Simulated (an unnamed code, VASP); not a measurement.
# GeCl2 in two plane-wave programs, part 2 of 2

Aim: how closely do two programs agree when they are given the same cell, functional and k mesh? The cell is taken from a series of runs on this material, whose earlier steps may have relaxed, scaled, displaced or heated it; both programs get it as it stands.

VASP 6.6.1 and the unnamed code.

So far: Set-up; VASP: zone-centre phonons, PBE.

### Step 3. The unnamed code: zone-centre phonons, PBE

Level of this step: the unnamed code beside VASP: Kohn-Sham DFT, plane waves, PBE (unnamed code).

The unnamed code runs on its PAW soft_1 files.

The same cell, functional and mesh now go to the unnamed code, which takes its cutoff from its data sets.

input.yaml

```yaml
crystal:
  lattice:
    - [3.9388706285, 0.0, 0.0]
    - [-1.9694353142, 3.4111620265, 0.0]
    - [0.0, 0.0, 29.2]
  atoms:
    - { symbol: Ge, position: [0.0, 0.0, 0.3424657534] }
    - { symbol: Cl, position: [0.3333333333, 0.6666666667, 0.3928477718] }
    - { symbol: Cl, position: [0.6666666667, 0.3333333333, 0.2920837351] }
  periodic: [true, true, false]
kpoints:
  mp_grid: { grid: [9, 9, 1] }
hamiltonian:
  xc: pbe
  pseudopotentials: { kind: paw, paw: { folder: soft_1 } }
scf:
  occupations: { method: fixed }
output:
  eigenvalues: true
phonons:
  method: dfpt
  qmesh: [3, 3, 1]
  temperatures: { t_max: 1000, t_step: 50 }
  qpath:
    path:
      - [0.0, 0.0, 0.0]
      - [0.5, 0.0, 0.0]
      - [0.33333333, 0.33333333, 0.0]
      - [0.0, 0.0, 0.0]
    npoints: 10
  isolated: true
  non_analytic_term:
    high_frequency_dielectric_tensor: [[1.8468, 0.0, 0.0], [0.0, 1.8468, 0.0], [0.0, 0.0, 1.1435]]
    born_effective_charges:
      - { species: Ge, tensor: [[4.2151, 0.0, 0.0], [0.0, 4.2151, 0.0], [0.0, 0.0, 0.4669]] }
      - { species: Cl, tensor: [[-2.1076, 0.0, 0.0], [0.0, -2.1076, 0.0], [0.0, 0.0, -0.2335]] }
      - { species: Cl, tensor: [[-2.1076, 0.0, 0.0], [0.0, -2.1076, 0.0], [0.0, 0.0, -0.2335]] }
    source: "zone-centre run at this cell"
```

Run with:

```sh
dft run input.yaml --threads 8 --pin off --max-ram 16384MiB --backend cpu --events-out ev --progress --plain --runs-dir out
```

Numbers of over 12 decimals in the logs are rounded to 6 here.

The program printed:

```text
Warning: phonons: the dynamical matrix that this run interpolates holds no multipole term above the dipole-dipole one, and a site of this crystal is no centre of inversion, so its interpolated transverse optical and acoustic branches and sound speeds can stay off near Gamma, and the density of states and the thermodynamics with them. What a run solves at a wave vector of phonons.qpoints, Gamma apart, where the deck admits one, is free of this, and under fd what a larger phonons.supercell samples
Warning: crystal.symmetry: narrowed to the stabiliser of the run's FFT grids — unitary ops 12 → 6. A phonons.method: dfpt run fills in the rows of the dynamical matrix that it does not solve by its symmetry operations, which is exact only for operations that map its FFT grids onto themselves: filled in by any other, the frequencies could depend on the order in which like atoms are typed, or, by more than the grids' own error, on where the crystal sits among the grids' points. Excluded: 6 operations. The run can therefore solve more perturbations, solve them on more k-points, or both, and cost more. [rest of the remark cut]
Engine: dft, aarch64-unknown-linux-gnu
Pseudopotentials: kind: paw
Pseudopotential: Ge, paw, valence charge 14, recommended cutoff 420 eV (normal), soft_1/Ge.paw
Pseudopotential: Cl, paw, valence charge 7, recommended cutoff 420 eV (normal), soft_1/Cl.paw
Functional definition: PBE
  parameter kappa = 0.804
  parameter beta = 0.066725
  exchange = pbe_x(kappa = kappa, mu = beta*pi^2/3)
  correlation = pbe_c(beta = beta)
Crystal: 3 atoms, lattice volume = 392.335 Å³
Basis set: ecut = 420 eV, 7789 PW (Γ), exchange–correlation on 54×54×400 points (8 copies of the dense FFT grid, shifted against one another)
Bands: 18, of which v1, the nominal top of the filled ones, is band 14 counted from 1 (13 counted from 0)
Symmetry: 12 space group operations
k-points: 12 of 81 (irreducible under 6 space group operations, time reversal used)
Non-local potential: Ge, projectors of the file, l = 0: 2, l = 1: 2, l = 2: 3, l = 3: 1
Non-local potential: Cl, projectors of the file, l = 0: 2, l = 1: 2, l = 2: 1
PAW form: soft (Blöchl's): semilocal exchange-correlation on the pseudo side does not see the compensation charge
PAW one-centre angular grid: Ge, 590 points (default); XC on 64 Gauss nodes
PAW one-centre angular grid: Cl, 110 points (default); XC on 64 Gauss nodes
Initial density: superposition of atomic densities (neutral atoms: chi_scale 0, normalization atom)
Initial wavefunctions: pseudopotential atomic-orbital guess
Functional: x = pbe(κ = 0.804, μ = 0.219515), c = pbe(β = 0.066725)
SCF iter   1: F=—  HF=-6456.735860 eV  |F-HF|=—  |Δ(HF+E_count)|=         —  Δρ=1.33e-2  dr2=1.59e0  ethr=3.10e-3  ⟨swp⟩=6.3  Hψ=1185  notcnv=0  defer=19
preconditioner: auto → none  [insulator: Δε(μ)=3.143 eV  Ē_g=10.927 eV  n_scr=16 (ndim 8)  ℏωp=8.0 eV  f_vac=0.777  ε∞_Penn≈1.5]
SCF iter   2: F=—  HF=-6456.397204 eV  |F-HF|=—  |Δ(HF+E_count)|=   3.39e-1  Δρ=7.56e-3  dr2=4.02e-1  ethr=3.10e-3  ⟨swp⟩=4.2  Hψ=579  notcnv=0  defer=19
SCF iter   3: F=—  HF=-6456.293547 eV  |F-HF|=—  |Δ(HF+E_count)|=   1.04e-1  Δρ=2.75e-3  dr2=2.46e-2  ethr=1.43e-3  ⟨swp⟩=4.8  Hψ=561  notcnv=0  defer=21
SCF iter   4: F=—  HF=-6456.297212 eV  |F-HF|=—  |Δ(HF+E_count)|=   3.67e-3  Δρ=7.99e-4  dr2=1.58e-3  ethr=8.80e-5  ⟨swp⟩=3.8  Hψ=397  notcnv=0  defer=23
SCF iter   5: F=—  HF=-6456.297924 eV  |F-HF|=—  |Δ(HF+E_count)|=   7.12e-4  Δρ=1.36e-4  dr2=5.56e-5  ethr=5.65e-6  ⟨swp⟩=3.2  Hψ=483  notcnv=0  defer=23
SCF iter   6: F=—  HF=-6456.297957 eV  |F-HF|=—  |Δ(HF+E_count)|=   3.26e-5  Δρ=3.67e-5  dr2=3.00e-6  ethr=1.99e-7  ⟨swp⟩=2.2  Hψ=400  notcnv=0  defer=23
SCF iter   7: F=—  HF=-6456.297938 eV  |F-HF|=—  |Δ(HF+E_count)|=   1.87e-5  Δρ=1.03e-5  dr2=1.92e-7  ethr=1.07e-8  ⟨swp⟩=3.2  Hψ=474  notcnv=0  defer=21
SCF iter   8: F=—  HF=-6456.297938 eV  |F-HF|=—  |Δ(HF+E_count)|=   2.68e-7  Δρ=8.71e-7  dr2=2.44e-9  ethr=6.86e-10  ⟨swp⟩=2.6  Hψ=396  notcnv=0  defer=20
SCF iter   9: F=—  HF=-6456.297938 eV  |F-HF|=—  |Δ(HF+E_count)|=   1.52e-9  Δρ=1.89e-7  dr2=1.70e-10  ethr=8.71e-12  ⟨swp⟩=2.8  Hψ=430  notcnv=0  defer=20
SCF iter  10: F=—  HF=-6456.297938 eV  |F-HF|=—  |Δ(HF+E_count)|=  4.55e-11  Δρ=8.06e-8  dr2=5.38e-11  ethr=1.00e-12  ⟨swp⟩=3.1  Hψ=438  notcnv=0  defer=20
SCF iter  11: F=-6456.297938 eV  HF=-6456.297938 eV  |F-HF|=3.64e-12  |Δ(HF+E_count)|=  1.46e-11  Δρ=9.49e-9  dr2=2.59e-13  ethr=1.00e-12  ⟨swp⟩=20.9  Hψ=2139  notcnv=0
SCF 1 converged in 11 iterations: F = -6456.297938 eV  dr2 = 2.59e-13
  greatest PAW one-centre occupation: 0.999 electrons in one spin orbital (limit 2), on the Ge atom at site 0 (counted from 0), in its partial waves of l = 2
NSCF: frozen V_eff on 12 k-points
NSCF: frozen V_eff on 25 k-points
DFPT response loops at q = (0, 0, 0) (fractional): preconditioner auto → none (the input reference at scf.mixing.eps_inf says where Resta's filter doesn't serve); β = 0.50; Broyden in place of MSR1
NSCF: frozen V_eff on 90 k-points
DFPT response loops at q = (0, 0.333333, 0) (fractional): mixed as the last ones told, above
NSCF: frozen V_eff on 90 k-points
DFPT response loops at q = (0.333333, 0.333333, 0) (fractional): mixed as the last ones told, above
SCF converged after 11 iterations
Free energy (F): -6456.297938 eV
Harris-Foulkes:  -6456.297938 eV  (|F-HF|=3.64e-12)
Internal energy: -6456.297938 eV  (E = F + TS)
E sigma→0 (E₀):  -6456.297938 eV
Fermi energy:    -7.036514 eV
--- Per-component energies (eV) ---
  E_band       = -529.175811
  E_kinetic    = 393.516799
  E_local      = -34338.287240  (includes V_loc(G=0)·N_el)
  E_nonlocal   = 271.816628
  E_hartree    = 16859.411652
  E_xc         = -286.360532
  E_vxc        = -297.048715  (∫ρ·V_xc dr)
  E_paw        = -3320.715666  (= ΣΔE_a)
  E_vpaw       = -277.996848  (= ΣTr[D̂ρ^β])
  E_aug_tail   = 0.000239  (compensation charges beyond the density's cutoff)
  E_ewald      = 13964.320181
  E_smearing   = -0.000000  (= −TS)
  E_closure    = -0.000000  (closes the sum)
  Σ components = -6456.297938   (vs F -6456.297938, Δ=0.00e0)
--- Band table (eV; the first three rows and the last of 12) ---
  k-point 0: bands = [... 10 lower, -8.7256, -8.7256, -8.6816, -7.6798, -4.4175, -3.0004, -3.0004, -0.4790]
  k-point 1: bands = [... 10 lower, -8.8970, -8.6699, -8.6232, -7.3987, -4.0733, -3.0804, -2.8748, -0.2683]
  k-point 2: bands = [... 10 lower, -9.2708, -8.6572, -8.6069, -7.2024, -3.6617, -2.7658, -2.5957, 0.0771]
  k-point 11: bands = [... 10 lower, -10.0854, -8.7391, -8.7391, -7.0365, -2.3844, -2.3844, -2.0307, 1.6787]
--- Phonons (Γ-DFPT): 6 representative perturbations + reference (Σ response iterations 27) ---
  ASR residual: 1.687e-5 → 0.000e0 eV/Å²; symmetrization residual: 5.921e-6 eV/Å²
  The last average, over the group as it would stand without the narrowing to the FFT grids, took up to 2.862e-6 eV/Å² of the zone centre's force constants
  ASR residual per site (eV/Å²): 1.69e-5 1.21e-5 6.60e-6
  Γ frequencies (cm⁻¹): -28.49 -28.49 0.00 0.00 0.00 148.53 148.53 189.14 246.53
--- Phonons (arbitrary-q DFPT): 3 irreducible q on the 3×3×1 mesh ---
  q = [0.0000, 0.0000, 0.0000] (star 1, of the zone-centre solve; hermiticity 1.48e-6, symmetrization 7.71e-11, taken by the last average 3.57e-7): -28.49 -28.49 -0.00 -0.00 0.00 148.53 148.53 189.14 246.53
  q = [0.0000, 0.3333, 0.0000] (star 6, 9 solved perturbations on 45 of 81 k-point pairs; hermiticity 1.37e-6, symmetrization 5.03e-10, taken by the last average 1.72e-6): -69.28 -8.11 62.27 62.61 97.91 140.03 174.94 185.52 221.41
  q = [0.3333, 0.3333, 0.0000] (star 2, 6 solved perturbations in 192 linear systems a pass and spin channel, the states on 45 of 81 k-point pairs; hermiticity 1.49e-6, symmetrization 9.37e-7, taken by the last average 1.22e-6): -86.40 59.22 101.62 101.62 108.57 108.57 170.91 170.91 189.04
  sum rule: each row above includes the acoustic sum rule's correction from the zone centre's row sums; it moved no ω² by more than (0.31 cm⁻¹)²
  mesh force constants: q→R imaginary residual 0.00e0; ASR residual 1.687e-5 → 0.000e0 eV/Å²; symmetrization residual 3.109e-15 eV/Å²
  interpolated dispersion: 31 rows × 9 modes
  density of states and harmonic sums: on the 18×18×1 q-mesh, interpolated from the force constants of a 3×3×1 supercell (with the dipole–dipole term of supplied tensors)
  largest difference from the sums on the solved wave vectors: F 2.19e-1 eV, S 2.91e-4 and C_V 7.15e-5 eV/K
  zero-point energy: 0.060398 eV/cell   skipped modes (ω ≤ 0): 51, of them read as no rigid motion or as one in doubt: 48 (1.272e0 modes/cell left out, lowest -91.22 cm⁻¹)   left out of the sums: 1.42e-1 of the cell's modes: C_V's classical limit lies that fraction below 3 k_B per atom; for a crystal, a wire or a layer, F and S can be off by more, and a phonons.interpolated_qmesh denser along its periods is the remedy for the sampling
```

Wall time 75 s (8 threads of Arm Neoverse V2, shared host); peak memory 1.6 GiB.

### Step 4. Differences

Known differences besides the potentials themselves: fixed occupations in the unnamed code, narrow Gaussian smearing in VASP; the unnamed code cuts the interaction across the vacuum, VASP repeats the sheet with a dipole correction (LDIPOL); VASP's run holds the zone centre alone; the cutoff is 420 eV in the unnamed code and 500 eV in VASP. Total energies have different zeros and are not compared.

The two programs side by side:

| quantity | unnamed code | VASP | difference |
| --- | --- | --- | --- |
| frequency 1 of the sorted lists (cm⁻¹) | -28.5 | -184.1 | +155.6 |

That frequency is where the two lists differ most. Here are all the zone-centre modes by rising frequency (cm⁻¹; imaginary ones negative). Three are rigid translations and should lie at zero:

| program | modes |
| --- | --- |
| unnamed code | -28.5, -28.5, 0.0, 0.0, 0.0, 148.5, 148.5, 189.1, 246.5 |
| VASP | -184.1, -27.1, -27.1, 0.8, 0.8, 148.7, 148.7, 189.7, 309.2 |

Not compared: the zone-centre modes one by one (VASP has an acoustic mode far from zero). Where the cell holds vacuum, a pressure given here is an average over it and none of the material.

### Step 5. Summary of results

```
difference in frequency 1 of the sorted lists (zone-centre phonons, PBE) : 156 cm⁻¹
```

In words: The difference in frequency 1 of the sorted lists is 156 cm⁻¹ (zone-centre phonons, PBE). What causes the difference of the zone-centre phonons, PBE pair stays open here. How closely two codes agree says nothing of how well the functional describes the real material.

### Correction: the dipole correction in a response run

The run discussed here is shown in an earlier part, not in this one.

The input of VASP's phonon run of GeCl2 at PBE combines linear response (IBRION = 8) with the dipole correction (LDIPOL). VASP doesn't warn of that, but in this version the combination can spoil the modes that move atoms along the normal. The modes show it: a free slab can be moved in any direction at no cost, so three of them must be zero, yet only two lie within 10 cm⁻¹ of zero.

The rerun leaves the dipole correction out. Changes to INCAR:

```diff
-LDIPOL = .TRUE.
-IDIPOL = 3
-DIPOL = 0.5 0.5 0.342
-LVHAR = .TRUE.
```

The runs of the test:

| run | LDIPOL |
| --- | --- |
| first run | on |
| rerun | off |
| finite displacements | on |

The modes in cm⁻¹, with imaginary ones negative and each column sorted, so that a row need not be the same vibration throughout:

| no. | first run | rerun | finite displacements | unnamed code, unchanged |
| --- | --- | --- | --- | --- |
| 1 | -184.1 | -27.2 | -28.4 | -28.5 |
| 2 | -27.1 | -27.2 | -28.4 | -28.5 |
| 3 | -27.1 | -1.1 | -1.0 | 0.0 |
| 4 | 0.8 | 0.8 | 0.8 | 0.0 |
| 5 | 0.8 | 0.8 | 0.8 | 0.0 |
| 6 | 148.7 | 148.7 | 148.5 | 148.5 |
| 7 | 148.7 | 148.7 | 148.5 | 148.5 |
| 8 | 189.7 | 189.1 | 189.0 | 189.1 |
| 9 | 309.2 | 244.0 | 245.7 | 246.5 |

Finite displacements (IBRION = 6) are an independent check, and do work with the dipole correction. Row by row, the rerun and that check differ by at most 1.8 cm⁻¹. Differences are taken before rounding. The first run was on 2 MPI ranks of Intel Xeon Platinum 8488C (Sapphire Rapids), shared host. The new runs used another build of VASP 6.6.1, on 8 MPI ranks of AMD EPYC (Zen 5) in a virtual machine, shared host.

Row by row, the first run and the rerun differ most at no. 1 (-184.1 against -27.2 cm⁻¹), no. 3 (-27.1 against -1.1 cm⁻¹) and no. 9 (309.2 against 244.0 cm⁻¹). Row by row, the rerun and the unnamed code differ by at most 2.6 cm⁻¹. These values supersede the first ones. Other numbers and conclusions above still rest on the first settings, and may be off too.

[Lines on the potential files, build, host, timing and source positions are cut from VASP's logs without a mark.]

[Logs are printed without paths, hosts, clocks, repeated set-up lines and the standing remarks that a program may print on its own settings, such as how far it seeks lower states.]

[Hosts, paths, dates, database ids (printed as entryN), source tags and the programs' standing remarks are cut or masked in the printed files.]

[VASP runs that did not converge can be left out without a line of their own.]
